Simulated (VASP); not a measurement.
# Si6C (P6/mmm) in VASP: notebook

Si6C is run at these levels: PBE; tasks: single point, relaxation of cell and atoms.

Program: VASP 6.6.1. These are calculated values, not measurements. Logs are shortened: lines on timing, memory, paths and dates and some standing lists are left out, and cuts for length are marked.

## (1) The cell of the first run

Symmetry: P6/mmm, No. 191, hexagonal system. Conventional cell: a = 4.178 Å, b = 4.178 Å, c = 7.635 Å, α = 90.00°, β = 90.00°, γ = 120.00°. Si (site symmetry 3m) has 5 Si at 2.41 to 2.61 Å and 3 C at 2.70 Å within 3.2 Å. Within 3.2 Å of Si (site symmetry -6m2) lie 5 Si at 2.41 to 2.61 Å. Within 3.6 Å of C (site symmetry 6/mmm) lie 12 Si at 2.70 Å.

The cell was generated, and may not be a known phase.

## (2) Single point, PBE

INCAR reads:

```
PREC = Accurate
ENCUT = 600
EDIFF = 1E-6
ISMEAR = 0
SIGMA = 0.2
LREAL = False
LASPH = True
NELM = 120
ALGO = Normal
ISIF = 2
LWAVE = False
LCHARG = False
GGA = PE
NBANDS = 23
GGA_COMPAT = False
```

KPOINTS reads:

```
regular mesh
0
Gamma
  4 4 3
```

POSCAR reads:

```
Si6C
1.0
    4.1775044894      0.0000000027      0.0000000000
   -2.0887522471      3.6178250109      0.0000000000
    0.0000000000      0.0000000000      7.6345153201
Si C
6 1
Direct
    0.3333333333      0.6666666667      0.6578059007
    0.6666666667      0.3333333333      0.6578059007
    0.6666666667      0.3333333333      0.3421940993
    0.3333333333      0.6666666667      0.3421940993
    0.3333333333      0.6666666667      0.0000000000
    0.6666666667      0.3333333333      0.0000000000
    0.0000000000      0.0000000000      0.5000000000
```

Potentials or basis: VASP PAW PBE potentials, release 64 (Si, C).

Started as:

```bash
$ cat potpaw_PBE.64/Si/POTCAR potpaw_PBE.64/C/POTCAR > POTCAR
$ mpirun -np 1 vasp_std > vasp.out
```

OUTCAR:

```text
PREC = Accurate
   ENCUT = 600
   EDIFF = 1E-6
   ISMEAR = 0
   LREAL = False
   LASPH = True
   NELM = 120
   ISIF = 2
   GGA = PE

 ion  position               nearest neighbor table
   1  0.333  0.667  0.658-   4 2.41   2 2.41   2 2.41   2 2.41   5 2.61
   2  0.667  0.333  0.658-   3 2.41   1 2.41   1 2.41   1 2.41   6 2.61
   3  0.667  0.333  0.342-   2 2.41   4 2.41   4 2.41   4 2.41   6 2.61
   4  0.333  0.667  0.342-   1 2.41   3 2.41   3 2.41   3 2.41   5 2.61
   5  0.333  0.667  0.000-   6 2.41   6 2.41   6 2.41   1 2.61   4 2.61
   6  0.667  0.333  0.000-   5 2.41   5 2.41   5 2.41   2 2.61   3 2.61
   7  0.000  0.000  0.500-

  LATTYP: Found a hexagonal cell.
 ALAT       =     4.1775044894
 C/A-ratio  =     1.8275301294

  Lattice vectors:

 A1 = (   4.1775044894,   0.0000000027,   0.0000000000)
 A2 = (  -2.0887522471,   3.6178250109,   0.0000000000)
 A3 = (   0.0000000000,   0.0000000000,   7.6345153201)

Analysis of symmetry for initial positions (statically):
=====================================================================
 Subroutine PRICEL returns:
 Original cell was already a primitive cell.

 Routine SETGRP: Setting up the symmetry group for a
 hexagonal supercell.

 Subroutine GETGRP returns: Found 24 space group operations
 (whereof 24 operations were pure point group operations)
 out of a pool of 24 trial point group operations.

The static configuration has the point symmetry D_6h.

Analysis of symmetry for dynamics (positions and initial velocities):
=====================================================================
 Subroutine PRICEL returns:
 Original cell was already a primitive cell.

 Routine SETGRP: Setting up the symmetry group for a
 hexagonal supercell.

 Subroutine GETGRP returns: Found 24 space group operations
 (whereof 24 operations were pure point group operations)
 out of a pool of 24 trial point group operations.

The dynamic configuration has the point symmetry D_6h.

 Subroutine INISYM returns: Found 24 space group operations
 (whereof 24 operations are pure point group operations),
 and found     1 'primitive' translations

----------------------------------------------------------------------------------------

                                     Primitive cell

  volume of cell :     115.3841

  direct lattice vectors                    reciprocal lattice vectors
     4.177504489  0.000000003  0.000000000     0.239377361  0.138204584  0.000000000
    -2.088752247  3.617825011  0.000000000    -0.000000000  0.276409168  0.000000000
     0.000000000  0.000000000  7.634515320     0.000000000  0.000000000  0.130984085

  length of vectors
     4.177504489  4.177504489  7.634515320     0.276409168  0.276409168  0.130984085

  position of ions in fractional coordinates (direct lattice)
     0.333333333  0.666666667  0.657805901
     0.666666667  0.333333333  0.657805901
     0.666666667  0.333333333  0.342194099
     0.333333333  0.666666667  0.342194099
     0.333333333  0.666666667  0.000000000
     0.666666667  0.333333333  0.000000000
     0.000000000  0.000000000  0.500000000

  ion indices of the primitive-cell ions
   primitive index   ion index
                 1           1
                 2           2
                 3           3
                 4           4
                 5           5
                 6           6
                 7           7

----------------------------------------------------------------------------------------

 KPOINTS: regular mesh

Automatic generation of k-mesh.
 Grid dimensions read from file:
 generate k-points for:    4    4    3

 Generating k-lattice:

  Cartesian coordinates                     Fractional coordinates (reciprocal lattice)
     0.059844340  0.034551146  0.000000000     0.250000000  0.000000000  0.000000000
    -0.000000000  0.069102292  0.000000000    -0.000000000  0.250000000  0.000000000
     0.000000000  0.000000000  0.043661362     0.000000000  0.000000000  0.333333333

  Length of vectors
     0.069102292  0.069102292  0.043661362

  Shift w.r.t. Gamma in fractional coordinates (k-lattice)
     0.000000000  0.000000000  0.000000000

 Subroutine IBZKPT returns following result:
 ===========================================

 Found      8 irreducible k-points:

 Following reciprocal coordinates:
            Coordinates               Weight
  0.000000  0.000000  0.000000      1.000000
  0.250000  0.000000  0.000000      6.000000
  0.500000  0.000000  0.000000      3.000000
  0.250000  0.250000  0.000000      6.000000
  0.000000  0.000000  0.333333      2.000000
  0.250000  0.000000  0.333333     12.000000
  0.500000  0.000000  0.333333      6.000000
  0.250000  0.250000  0.333333     12.000000
   k-points           NKPTS =      8   k-points in BZ     NKDIM =      8   number of bands    NBANDS=     23
   number of dos      NEDOS =    301   number of ions     NIONS =      7
   total plane-waves  NPLWV =  82944
   dimension x,y,z NGX =    36 NGY =   36 NGZ =   64
   dimension x,y,z NGXF=    72 NGYF=   72 NGZF=  128
   ions per type =               6   1
   NGX,Y,Z   is equivalent  to a cutoff of  14.33, 14.33, 13.94 a.u.
   NGXF,Y,Z  is equivalent  to a cutoff of  28.65, 28.65, 27.87 a.u.
 SYSTEM =  unknown system
   PREC   = accura    normal or accurate (medium, high low for compatibility)
   ISTART =      0    job   : 0-new  1-cont  2-samecut
   ICHARG =      2    charge: 1-file 2-atom 10-const
   ISPIN  =      1    spin polarized calculation?
   LNONCOLLINEAR =      F non collinear calculations
   LSORBIT =      F    spin-orbit coupling
   LASPH  =      T    aspherical Exc in radial PAW
   ENCUT  =  600.0 eV  44.10 Ry    6.64 a.u.   8.34  8.34 15.25*2*pi/ulx,y,z
   NELM   =    120;   NELMIN=  2; NELMDL= -5     # of ELM steps
   EDIFF  = 0.1E-05   stopping-criterion for ELM
   LREAL  =      F    real-space projection
   EDIFFG = 0.1E-04   stopping-criterion for IOM
   NSW    =      0    number of steps for IOM
   IBRION =     -1    ionic relax: 0-MD 1-quasi-New 2-CG
   NFREE  =      0    steps in history (QN), initial steepest desc. (CG)
   ISIF   =      2    stress and relaxation
   ISYM   =      2    0-nonsym 1-usesym 2-fastsym
   POTIM  = 0.5000    time-step for ionic-motion
   TEBEG  =    0.0;   TEEND  =   0.0 temperature during run
   PSTRESS=    0.0 pullay stress
   NELECT =      28.0000    total number of electrons
   NUPDOWN=      -1.0000    fix difference up-down
   EMIN   =  10.00;   EMAX   =-10.00  energy-range for DOS
   EFERMI =   0.00;   METHOD = LEGACY
   ISMEAR =     0;   SIGMA  =   0.20  broadening in eV -4-tet -1-fermi 0-gaus
   EFERMI_NEDOS =   21; number of points for ismear=-14 and -15
   IALGO  =     38    algorithm
   IMIX   =      4    mixing-type and parameters
     AMIX     =   0.40;   BMIX     =  1.00
     AMIX_MAG =   1.60;   BMIX_MAG =  1.00
  volume/ion in A,a.u.               =      16.48       111.24
  Fermi-wavevector in a.u.,A,eV,Ry     =   1.021125  1.929646 14.186741  1.042696
  Thomas-Fermi vector in A             =   2.154732
   LORBIT       =      0    0 simple, 1 ext, 2 COOP (PROOUT), +10 PAW based schemes
   GGA     = PE    functional components
   LHFCALC =     F    Hartree Fock is set to
   AEXX    =    0.0000 exact exchange contribution
   IVDW    =     0    specifies the selected vdW correction
   LEPSILON=     F    determine dielectric tensor
   LRPA    =     F    only Hartree local field effects (RPA)
 non-spin polarized calculation
 Gauss-broadening in eV      SIGMA  =   0.20
  energy-cutoff  :      600.00
  volume of cell :      115.38
 maximum number of plane-waves:      3882
 NGX is ok and might be reduce to    36

 number of electron      28.0000002 magnetization

 Free energy of the ion-electron system (eV)
  ---------------------------------------------------
  ext. energy  EPLUGINS =         0.00000000
  ---------------------------------------------------
  free energy    TOTEN  =       -34.96475457 eV

  energy without entropy =      -34.89213091  energy(sigma->0) =      -34.92844274

 E-fermi :   6.9416     XC(G=0): -10.1503

 val. band max:        6.8504476948   @ k =   0.0000   0.0000   0.3333
 cond. band min:       6.9625815799   @ k =   0.2500   0.0000   0.0000
 fundamental gap:      0.1121338850
 Fermi energy:         6.9416449225

 k-point     1 :       0.0000    0.0000    0.0000
  band No.  band energies     occupation
      1      -6.5904      2.00000
      2      -4.0207      2.00000
      3      -3.1086      2.00000
      4       0.8837      2.00000
      5       3.3903      2.00000
      6       3.6735      2.00000
[... 15 lines left out ...]
     22       9.9373      0.00000
     23      12.6660      0.00000

 k-point     2 :       0.2500    0.0000    0.0000
  band No.  band energies     occupation
      1      -5.9474      2.00000
      2      -3.4734      2.00000
      3      -2.4969      2.00000
      4      -0.8874      2.00000
      5       0.5664      2.00000
      6       2.1697      2.00000
[... 15 lines left out ...]
     22      11.8729      0.00000
     23      11.9354      0.00000

 k-point     3 :       0.5000    0.0000    0.0000
  band No.  band energies     occupation
      1      -4.1355      2.00000
      2      -4.0359      2.00000
      3      -1.9219      2.00000
      4      -1.2015      2.00000
      5      -1.1137      2.00000
      6       0.1890      2.00000
[... 15 lines left out ...]
     22      13.1426      0.00000
     23      13.2233      0.00000
[... 79 lines left out ...]
 k-point     7 :       0.5000    0.0000    0.3333
  band No.  band energies     occupation
      1      -4.0067      2.00000
      2      -3.9424      2.00000
      3      -2.8306      2.00000
      4      -1.3688      2.00000
      5       0.1873      2.00000
      6       0.1931      2.00000
[... 15 lines left out ...]
     22      11.9422      0.00000
     23      13.0662      0.00000

 k-point     8 :       0.2500    0.2500    0.3333
  band No.  band energies     occupation
      1      -4.5853      2.00000
      2      -3.0570      2.00000
      3      -2.2577      2.00000
      4      -1.9343      2.00000
      5      -0.8555      2.00000
      6       0.0325      2.00000
[... 15 lines left out ...]
     22      12.1881      0.00000
     23      12.6585      0.00000

------------------------ aborting loop because EDIFF is reached ----------------------------------------

  FORCE on cell =-STRESS in cart. coord.  units (eV):
  Direction    XX          YY          ZZ          XY          YZ          ZX
  --------------------------------------------------------------------------------------
  -------------------------------------------------------------------------------------
  Total       -0.2469538     -0.2469538      0.1083138      0.0000000      0.0000000     -0.0000000
  in kB       -3.4291014     -3.4291014      1.5040024      0.0000000      0.0000000     -0.0000000
  external PRESSURE =      -1.7847335 kB  Pullay stress =       0.0000000 kB

 VOLUME and BASIS-vectors are now :
 -----------------------------------------------------------------------------
  energy-cutoff  :      600.00
  volume of cell :      115.38
      direct lattice vectors                 reciprocal lattice vectors
     4.177504489  0.000000003  0.000000000     0.239377361  0.138204584  0.000000000
    -2.088752247  3.617825011  0.000000000    -0.000000000  0.276409168  0.000000000
     0.000000000  0.000000000  7.634515320     0.000000000  0.000000000  0.130984085

 POSITION                                       TOTAL-FORCE (eV/Angst)
 -----------------------------------------------------------------------------------
     -0.00000      2.41188      5.02203         0.000000     -0.000000      0.015971
      2.08875      1.20594      5.02203        -0.000000      0.000000      0.015971
      2.08875      1.20594      2.61249        -0.000000      0.000000     -0.015971
     -0.00000      2.41188      2.61249         0.000000     -0.000000     -0.015971
     -0.00000      2.41188      0.00000         0.000000      0.000000      0.000000
      2.08875      1.20594      0.00000        -0.000000     -0.000000      0.000000
      0.00000      0.00000      3.81726        -0.000000     -0.000000      0.000000
 -----------------------------------------------------------------------------------
    total drift:                               -0.000000     -0.000000      0.000000

  FREE ENERGIE OF THE ION-ELECTRON SYSTEM (eV)
  ---------------------------------------------------
  free  energy   TOTEN  =       -34.9647545660 eV

  energy  without entropy=      -34.8921309062  energy(sigma->0) =      -34.92844274
```

It used 45 s of CPU time on 1 thread of Intel Xeon 8481C (shared host).

What came out:

| Property | Result |
| --- | --- |
| Free energy | -34.9648 eV |
| Pressure | -0.2 GPa |
| Largest force | 0.016 eV/Å |
| Band gap on the k mesh | zero (bands 14 and 15 overlap by 1.69 eV) |

Forces on the atoms (eV/Å):
```
Si   0.000  0.000  0.016
Si   0.000  0.000  0.016
Si   0.000  0.000 -0.016
Si   0.000  0.000 -0.016
Si   0.000  0.000  0.000
Si   0.000  0.000  0.000
C    0.000  0.000  0.000
```

Caveat: the k points lie up to 0.43 Å⁻¹ apart, too coarse for converged energies and pressures of a metal.

## (3) Relaxation of cell and atoms, PBE

This run uses another cell than the first one, of 12.03 Å³/atom.

INCAR reads:

```
PREC     = Accurate       # precision mode
ENCUT    = 600            # plane-wave cutoff, eV
EDIFF    = 1E-7           # SCF threshold, eV
ISMEAR   = 0              # smearing method
SIGMA    = 0.2            # smearing width, eV
LREAL    = F              # projectors in reciprocal space
LASPH    = T              # aspherical terms in the spheres
NELM     = 120            # most SCF steps
ALGO     = Normal         # electronic algorithm
ISIF     = 3              # what is computed and relaxed
LWAVE    = F              # write WAVECAR
LCHARG   = F              # write CHGCAR
GGA      = PE             # functional
IBRION   = 2              # ionic algorithm
NSW      = 36             # ionic steps
EDIFFG   = -0.08          # ionic threshold
GGA_COMPAT= F            
NELMIN   = 4
```

KPOINTS reads:

```
regular mesh
0
Gamma
  4 4 4
```

POSCAR reads:

```
Si6C
1.0
    4.8589452900      0.0000000000      0.0000000000
   -2.4294726500      4.2079700600      0.0000000000
    0.0000000000      0.0000000000      4.1172555500
Si C
6 1
Direct
    0.0000000000      0.3336124100      0.5000000000
    0.6663875900      0.6663875900      0.5000000000
    0.3336124100      0.0000000000      0.5000000000
    0.0000000000      0.6663875900      0.5000000000
    0.3336124100      0.3336124100      0.5000000000
    0.6663875900      0.0000000000      0.5000000000
    0.0000000000      0.0000000000      0.0000000000
```

Potentials or basis: VASP PAW PBE potentials, release 64 (Si, C).

Started as:

```bash
$ cat potpaw_PBE.64/Si/POTCAR potpaw_PBE.64/C/POTCAR > POTCAR
$ mpirun -np 1 vasp_std > vasp.out
```

Run time: 12 min. Hardware: 1 thread of Intel Xeon (Emerald Rapids), shared host; peak memory 0.24 GiB.

Results (log left out):

```
Free energy                           : -34.1841 eV
Relaxed volume                        : 16.87 Å³/atom
Relaxed cell                          : a = 7.057 Å, b = 7.057 Å, c = 2.738 Å, α = 90.00°, β = 90.00°, γ = 120.00°
Space group after relaxing (to 0.1 Å) : P6/mmm (No. 191)
Energy gained by relaxing             : 8686.4 meV/atom
Ionic steps                           : 28
Pressure after relaxing               : -0.3 GPa
Largest force after relaxing          : 0.048 eV/Å
```

Forces in eV/Å, atoms in the order of the input:
```
Si   0.024 -0.041  0.000
Si   0.024  0.041  0.000
Si  -0.048  0.000  0.000
Si  -0.024  0.041  0.000
Si  -0.024 -0.041  0.000
Si   0.048  0.000  0.000
C    0.000  0.000  0.000
```

Stress tensor (GPa, compression positive):
```
-0.43  0.00  0.00
 0.00 -0.43  0.00
 0.00  0.00 -0.09
```

The path:
```
step  energy change (eV)  largest force (eV/Å)  pressure (GPa)  volume (Å³)
   1              0.0000                0.0058          278.22        84.18
   2            -34.8164                0.2713           -5.48       520.76
   3            -36.5662                0.3396           -6.16       475.10
   4            -38.4639                0.4112           -6.95       432.62
   5            -53.8726                0.8256          -12.09       225.82
   6            -57.7763                0.4246           10.50       146.68
   7            -57.8062                0.6381           -9.04       180.36
   8            -58.5179                0.5405           -4.43       166.11
   9            -58.5712                0.5052           -1.17       160.43
  10            -58.5739                0.5160           -2.27       162.20
  11            -58.7798                0.1000           -1.95       156.95
  12            -58.9835                0.9537           -0.99       149.05
  13            -59.2514                2.5592            3.20       133.22
  14            -59.1929                1.9812            1.12       138.99
  15            -59.2501                2.0020            1.11       138.19
  16            -59.4164                2.0627            1.11       135.76
  17            -59.7030                2.1318            1.21       130.79
  18            -59.8893                2.1566            5.19       120.45
  19            -60.1066                1.8686            3.28       121.41
  20            -60.5490                0.9456           -1.64       124.28
  21            -60.4253                0.5719           -8.01       129.98
  22            -60.6426                0.1478           -4.96       126.78
  23            -60.6460                0.2609           -4.49       126.37
  24            -60.7061                0.1823           -3.78       124.57
  25            -60.7966                0.0534           -1.45       119.72
  26            -60.8013                0.1291           -0.66       118.33
  27            -60.8013                0.1203           -0.75       118.49
  28            -60.8046                0.0477           -0.32       118.10
```

Final structure:
```
Si C
1.0
     7.05721    0.00000    0.00000
    -3.52860    6.11172    0.00000
     0.00000    0.00000    2.73823
Si C
6 1
Cartesian
  5.9004 2.0037 1.3691
  2.3718 4.1081 1.3691
  2.3136 0.0000 1.3691
  -2.3718 4.1081 1.3691
  1.1568 2.0037 1.3691
  1.2150 6.1117 1.3691
  0.0000 0.0000 0.0000
```

Levels at points of the mesh, in eV from the Fermi level:
```tsv
k point	band 9	band 10	band 11	band 12	band 13	band 14	band 15	band 16	band 17	band 18
(0.00, 0.00, 0.00)	-3.05	-2.52	-2.44	-1.77	-1.77	1.31	2.73	2.73	2.97	2.97
(0.50, 0.00, 0.00)	-4.28	-3.41	-1.79	-0.48	0.52	0.78	1.34	2.69	2.97	5.65
(0.00, 0.00, 0.50)	-4.85	-4.81	-3.43	-3.43	-2.94	-0.67	-0.67	1.15	1.35	2.80
(0.50, 0.00, 0.50)	-3.78	-3.55	-2.97	-2.17	-1.96	-1.79	-1.56	-1.27	-0.67	-0.29
```

Caveat: the k points lie up to 0.57 Å⁻¹ apart in the final cell; the volume moved by over 15 % at a fixed basis, so the end points are rough; the highest band isn't always empty, so the run may have too few bands; the relaxation stopped at a loose force limit of 0.08 eV/Å, so its end isn't a converged minimum.

The gap in the log of VASP goes by the Fermi energy; the results here count the filled bands.

Follow-up:

The output of one of the VASP runs behind these results (Si6C, PBE, 4×4×4 mesh) holds a warning:

```
Your highest band is occupied at some k-points! Unless you are
performing a calculation for an insulator or semiconductor, without
unoccupied bands, you have included TOO FEW BANDS!! Please increase
the parameter NBANDS in file INCAR to ensure that the highest band
is unoccupied at all k-points. It is always recommended to include
a few unoccupied bands to accelerate the convergence of
molecular-dynamics runs (even for insulators or semiconductors),
since the presence of unoccupied bands improves wavefunction
prediction and helps to suppress 'band-crossings'.
```

With 18 bands the highest one wasn't always empty. A run without an empty band can't tell whether further states should be occupied, and if they should, its results are off.

So the calculation was run again with this line in the INCAR, all else as before:

```
NBANDS = 26
```

The warning no longer appears.

|  | first run | second run |
| --- | --- | --- |
| energy per atom, σ → 0 (eV) | -4.8762 | -4.8762 |
| relaxed volume per atom (Å³) | 16.87 | 16.87 |
| relaxed length of the first cell vector (Å) | 7.057 | 7.058 |
| relaxed length of the third cell vector (Å) | 2.738 | 2.738 |

Here the values hardly move, which could only be known by checking.

Both runs used VASP 6.6.1, the later one in a build with local bug fixes. The second took 7.7 min on one core of an Intel Xeon 6975P-C, on a shared host.
